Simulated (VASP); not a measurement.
# GW on ZrS2: a test of the settings, part 3 of 3

Aim: test the GW correction to the gap of ZrS2. The starting structure is a cell with measured lattice constants from the literature and the atomic positions of a computed structure of the Materials Project. Cell and atoms stay as given.

VASP 6.6.1.

Results so far: G0W0 (response cutoff 100 eV, 4×4×2 mesh) 2.03 eV; G0W0 (response cutoff 160 eV, 4×4×2 mesh) 2.11 eV; G0W0 (response cutoff 240 eV, 4×4×2 mesh) 2.14 eV; GW0 with iterated eigenvalues (response cutoff 160 eV, 4×4×2 mesh) 2.33 eV; G0W0 (response cutoff 100 eV, 5×5×3 mesh) 2.16 eV.

### Step 7. G0W0 (response cutoff 100 eV, 4×4×2 mesh, 8 empty bands)

Level of this step: G0W0 on LDA; plane waves and PAW (Zr_sv_GW, S_GW) (VASP).

It reads the orbitals and their derivatives (WAVECAR and WAVEDER) of a run with the empty bands, which follows a ground-state run; neither is shown.

INCAR reads:

```
SYSTEM = ZrS2
PREC = Accurate
ENCUT = 370
ISMEAR = 0
SIGMA = 0.01
LREAL = .FALSE.
GGA = CA
NBANDS = 20
ALGO = EVGW0
NELMGW = 1
ENCUTGW = 100
NOMEGA = 40
PRECFOCK = Fast
NBANDSGW = 20
LWAVE = .FALSE.
LCHARG = .FALSE.
```

POSCAR reads:

```
ZrS2
1.0
    3.6614999931      0.0000000000      0.0000000000
   -1.8307499965      3.1709520100      0.0000000000
    0.0000000000      0.0000000000      5.8270000000
Zr S
1 2
Direct
    0.0000000000      0.0000000000      0.0000000000
    0.3333333333      0.6666666667      0.2379099700
    0.6666666667      0.3333333333      0.7620900300
```

KPOINTS reads:

```
Automatic mesh
0
Gamma
4 4 2
0 0 0
```

Potentials, in the order of the species: Zr_sv_GW and S_GW (LDA family, release 64).

On the command line:

```
$ mpirun -np 4 vasp_std
```

What it wrote:

```text
[banner, memory and clock lines left out]
running    4 mpi-ranks, on    1 nodes
[...]
[... a notice as in an earlier step ...]

 LDA part: xc-table for (Slater(with rela. corr.)+CA(PZ))
 , standard interpolation
 found WAVECAR, reading the header
 POSCAR, INCAR and KPOINTS ok, starting setup
[...]
reading WAVECAR
 the WAVECAR file was read successfully
 initial charge from wavefunction
 available memory per node:     75.00 GB, setting MAXMEM to     76797

 The Fermi energy was updated, please check that it is located mid-gap
 values below the HOMO (VB) or above the LUMO (CB) will cause erroneous energies
 E-fermi :   4.9282

 calculate exact exchange contribution
 the WAVEDER file was read successfully
 [... a notice as in an earlier step ...]

energies w=
    0.000    0.000    0.882    0.000    1.759    0.000    2.625    0.000
    3.478    0.000    4.314    0.000    5.131    0.000    5.930    0.000
    6.712    0.000    7.477    0.000    8.230    0.000    8.971    0.000
[...]
total number of BLAS operations         12.65 Gflops
NQ=   4    0.2500    0.2500    0.0000,
|.........|.........|.........|.........|.........|.........|.........|.........
 performed         96000 updates of chi_q(r,r)
 total number of BLAS operations         18.59 Gflops
NQ=   5    0.0000    0.0000    0.5000,
|.........|.........|.........|.........|.........|.........|.........|.........
 performed        108000 updates of chi_q(r,r)
 total number of BLAS operations         20.62 Gflops
NQ=   6    0.2500    0.0000    0.5000,
|.........|.........|.........|.........|.........|.........|.........|.........
 performed        139000 updates of chi_q(r,r)
 total number of BLAS operations         26.03 Gflops
NQ=   7    0.5000    0.0000    0.5000,
|.........|.........|.........|.........|.........|.........|.........|.........
 performed        161000 updates of chi_q(r,r)
 total number of BLAS operations         30.12 Gflops
NQ=   8    0.2500    0.2500    0.5000,
|.........|.........|.........|.........|.........|.........|.........|.........
 performed        192000 updates of chi_q(r,r)
 total number of BLAS operations         36.62 Gflops
 resolving degeneracies of screened two electron integrals

 calculate QP shifts <psi_nk| G(iteration)W_0 |psi_nk>: iteration 1
 entering main loop
```

It took 7.4 s on 4 MPI ranks of Intel Xeon 6975P-C (Granite Rapids), shared host; peak memory 0.59 GiB.

From OUTCAR (step 7):

```text
 QP shifts <psi_nk| G(iteration)W_0 |psi_nk>: iteration 1
 for sc-GW calculations column KS-energies equals QP-energies in previous step
 and V_xc(KS)=  KS-energies - (<T + V_ion + V_H > + <T+V_H+V_ion>^1  + <V_x>^1)
 k-point   1 :       0.0000    0.0000    0.0000
  band No.  KS-energies  QP-energies   sigma(KS)   V_xc(KS)     V^pw_x(r,r')   Z            occupation Imag(sigma)
    ...
      9       1.3703       1.9862     -12.9902     -13.8176     -16.8262       0.7445       2.0000       0.5690
     10       4.3389       5.0558     -12.9263     -13.8541     -16.1255       0.7727       2.0000       0.3210
     11       4.3389       5.0558     -12.9263     -13.8541     -16.1255       0.7727       2.0000       0.3210
     12       4.4753       5.1916     -12.5724     -13.5125     -15.7021       0.7620       2.0000       0.3258
     13       5.8590       8.3121     -11.0335     -14.2044      -8.3207       0.7736       0.0000      -0.2364
     14       5.8590       8.3121     -11.0335     -14.2044      -8.3207       0.7736       0.0000      -0.2364
     15       6.8960       9.2768     -10.6786     -13.7950      -7.6328       0.7640       0.0000      -0.3333
     16       9.6316      12.3785     -11.1190     -14.5811      -8.8844       0.7934       0.0000      -0.2712
    ...

[... 1 part as in an earlier step ...]

[... 2 further parts left out ...]
[key lines of the parts left out:]
E-fermi :   4.9282
```

G0W0 (response cutoff 100 eV, 4×4×2 mesh, 8 empty bands): the quasiparticle gap on this mesh is 2.345 eV, +1.439 eV from the LDA gap on the same points, with 20 bands.

### Step 8. The runs compared

```csv
run,LDA gap on the mesh (eV),GW gap (eV),correction (eV),bands
"G0W0 (response cutoff 100 eV, 4×4×2 mesh)",0.906,2.03,1.125,156
"G0W0 (response cutoff 160 eV, 4×4×2 mesh)",0.906,2.107,1.201,312
"G0W0 (response cutoff 240 eV, 4×4×2 mesh)",0.906,2.143,1.237,572
"GW0 with iterated eigenvalues (response cutoff 160 eV, 4×4×2 mesh)",0.906,2.325,1.419,312
"G0W0 (response cutoff 100 eV, 5×5×3 mesh)",1.019,2.163,1.144,156
"G0W0 (response cutoff 100 eV, 4×4×2 mesh, 8 empty bands)",0.906,2.345,1.439,20
```

### Step 9. Outcome

```yaml
gap_g0w0_response_cutoff_100_ev_4x4x2_mesh: 2.030 eV
gap_g0w0_response_cutoff_160_ev_4x4x2_mesh: 2.107 eV
gap_g0w0_response_cutoff_240_ev_4x4x2_mesh: 2.143 eV
gap_gw0_with_iterated_eigenvalues_response_cutoff_160_ev_4x4x2_mesh: 2.325 eV
gap_g0w0_response_cutoff_100_ev_5x5x3_mesh: 2.163 eV
gap_g0w0_response_cutoff_100_ev_4x4x2_mesh_8_empty_bands: 2.345 eV
```

The correction to the LDA gap of ZrS2 is +1.125 eV at a response cutoff of 100 eV, +1.201 eV at a response cutoff of 160 eV, +1.237 eV at a response cutoff of 240 eV. The number of bands rises with the cutoff. On a 5×5×3 mesh in place of 4×4×2 the correction is +1.144 eV against +1.125 eV. The LDA gap lies between other k-points on the two meshes (0.0000 0.0000 0.0000 to 0.0000 0.4000 0.3333 against 0.0000 0.0000 0.0000 to 0.5000 0.0000 0.5000), so the two corrections belong to different transitions. Iterating the eigenvalues in G raises the gap by +0.218 eV. With 8 empty bands alone, a slip made on purpose, the correction is +1.439 eV against +1.125 eV. Errors of the two band edges can cancel in a gap, so a value close to the better runs would prove nothing. VASP warns in its log that the frequency grid doesn't suit these quasiparticle energies and asks for more k-points, so these gaps are no firm results. From a response cutoff of 160 to 240 eV the correction still moves by +0.036 eV, so cutoff and bands aren't shown to be converged. The LDA gap along the bands, from another run on this structure, is 0.892 eV. On the 4×4×2 mesh it is 0.906 eV, so this mesh comes close to the edges. On the 5×5×3 mesh it is 1.019 eV, so this mesh misses the band edges. Further runs on this material are not shown.

### Rerun on a finer frequency grid

The main run discussed here is shown in an earlier part, not in this one.

The log of the run of evGW0 on LDA for ZrS2 with 312 bands and a gap of 2.325 eV holds a warning that should have been acted on:

```text
 -----------------------------------------------------------------------------
|                                                                             |
|           W    W    AA    RRRRR   N    N  II  N    N   GGGG   !!!           |
|           W    W   A  A   R    R  NN   N  II  NN   N  G    G  !!!           |
|           W    W  A    A  R    R  N N  N  II  N N  N  G       !!!           |
|           W WW W  AAAAAA  RRRRR   N  N N  II  N  N N  G  GGG   !            |
|           WW  WW  A    A  R   R   N   NN  II  N   NN  G    G                |
|           W    W  A    A  R    R  N    N  II  N    N   GGGG   !!!           |
|                                                                             |
|     Automatic setting of frequency mesh for GW failed. Frequency mesh       |
|     properly not suitable for determining QP energies. Consider             |
|     increasing number of kpoints.                                           |
|                                                                             |
 -----------------------------------------------------------------------------
```

The input set NOMEGA = 40 and nothing else about the grid, which reaches 308 eV with a spacing of 0.73 eV near 10 eV. Its first step, 0.88 eV, is too large beside a starting gap of 0.91 eV. The warning suggests more k points, but the grid itself can be refined on the same mesh. Unless CSHIFT is set, fewer frequencies also mean a wider broadening of the response, and a wide broadening shifts the quasiparticle levels.

The rerun takes more frequencies, sets the end of the grid's dense part (OMEGAMAX), and fixes CSHIFT so that grid and broadening can be tested one at a time. After a fresh ground state and empty bands, the GW step runs with these changes:

```diff
-NOMEGA = 40
+NOMEGA = 384
+MAXMEM = 1400
+OMEGAMAX = 30
+CSHIFT = 0.2
```

MAXMEM only caps each rank's memory. Started by `mpirun -np 8 vasp_std`, it gives these band edges in OUTCAR:

```text
 k-point   1 :       0.0000    0.0000    0.0000
  band No. old QP-enery  QP-energies   sigma(KS)   T+V_ion+V_H  V^pw_x(r,r')   Z            occupation Imag(sigma)
    ...
     12       3.9571       3.9541     -14.0349      17.9878     -15.7022       0.7286       2.0000       0.0393
    ...
 k-point   7 :       0.5000    0.0000    0.5000
  band No. old QP-enery  QP-energies   sigma(KS)   T+V_ion+V_H  V^pw_x(r,r')   Z            occupation Imag(sigma)
    ...
     13       6.0003       6.0032     -12.5202      18.5244      -8.0297       0.7415       0.0000      -0.0518
```

One finer run alone wouldn't show convergence, so it is part of a series:

| run | NOMEGA | OMEGAMAX (eV) | CSHIFT (eV) | spacing near 10 eV (eV) | grid warning | gap (eV) | wall time |
| --- | --- | --- | --- | --- | --- | --- | --- |
| first run | 40 | default | default | 0.73 | yes | 2.325 | 4.2 min |
| the same again | 40 | default | default | 0.73 | yes | 2.326 | 5 min |
| test | 192 | 30 | 0.4 | 0.30 | no | 2.084 | 7.7 min |
| test | 192 | 30 | 0.2 | 0.30 | no | 2.045 | 8.5 min |
| rerun | 384 | 30 | 0.2 | 0.15 | no | 2.049 | 12 min |
| test | 384 | 30 | 0.1 | 0.15 | no | 2.035 | 12 min |

Doubling the grid from 192 to 384 points moves the gap by 4 meV, and the warning is gone. Halving the broadening from 0.4 to 0.2 eV moves it by 39 meV, and halving it again by 15 meV. The rerun is thus converged in the frequency integration to about 0.04 eV. Differences are taken before rounding. The first run was on 4 MPI ranks of Intel Xeon 6975P-C (Granite Rapids), shared host. The new runs used another build of VASP 6.6.1, on 8 MPI ranks of AMD EPYC (Zen 4) in a virtual machine, shared host.

Each of these GW runs was repeated in this way:

| run | first gap (eV) | rerun (eV) | change (eV) | direct gap (eV) | NOMEGA | last doubling (eV) | wall time, on various hosts |
| --- | --- | --- | --- | --- | --- | --- | --- |
| G0W0 on LDA, 20 bands, ENCUTGW 100 eV, 4×4×2 mesh (step 7) | 2.345 | 1.994 | -0.352 | 3.120 → 2.700 | 40 → 768 | +0.002 | 7.4 s (4 ranks) → 80 s (4 ranks) |
| G0W0 on LDA, 156 bands, ENCUTGW 100 eV, 4×4×2 mesh | 2.030 | 1.785 | -0.245 | 2.686 → 2.416 | 40 → 384 | +0.001 | 30 s (4 ranks) → 43 s (6 ranks) |
| G0W0 on LDA, 312 bands, ENCUTGW 160 eV, 4×4×2 mesh | 2.107 | 1.855 | -0.252 | 2.750 → 2.475 | 40 → 384 | -0.002 | 66 s (4 ranks) → 2 min (8 ranks) |
| evGW0 on LDA, 312 bands, ENCUTGW 160 eV, 4×4×2 mesh | 2.325 | 2.049 | -0.276 | 3.002 → 2.701 | 40 → 384 | +0.004 | 4.2 min (4 ranks) → 12 min (8 ranks) |
| G0W0 on LDA, 572 bands, ENCUTGW 240 eV, 4×4×2 mesh | 2.143 | 1.887 | -0.256 | 2.776 → 2.496 | 40 → 384 | -0.002 | 3 min (4 ranks) → 11 min (13 ranks) |
| G0W0 on LDA, 156 bands, ENCUTGW 100 eV, 5×5×3 mesh | 2.163 | 1.934 | -0.229 | 2.722 → 2.473 | 40 → 384 | 0.000 | 1.7 min (4 ranks) → 3.3 min (6 ranks) |

The coarse grids put every gap too high, by 0.23 to 0.35 eV. The reruns' values replace them. The error isn't the same in every run: differences between these gaps change by up to 0.12 eV, so comparisons between the runs should be read from the reruns too. Anything else that rests on VASP's first quasiparticle levels still carries the first grid's error. The reruns keep the bands, response cutoff and k mesh of the first, so they say nothing about convergence in those.

[Lines on the potential files, build, host, timing and source positions are cut from VASP's logs without a mark.]

[Logs are printed without paths, hosts, clocks, repeated set-up lines and the standing remarks that a program may print on its own settings, such as how far it seeks lower states.]

[Hosts, paths, dates, database ids (printed as entryN), source tags and the programs' standing remarks are cut or masked in the printed files.]
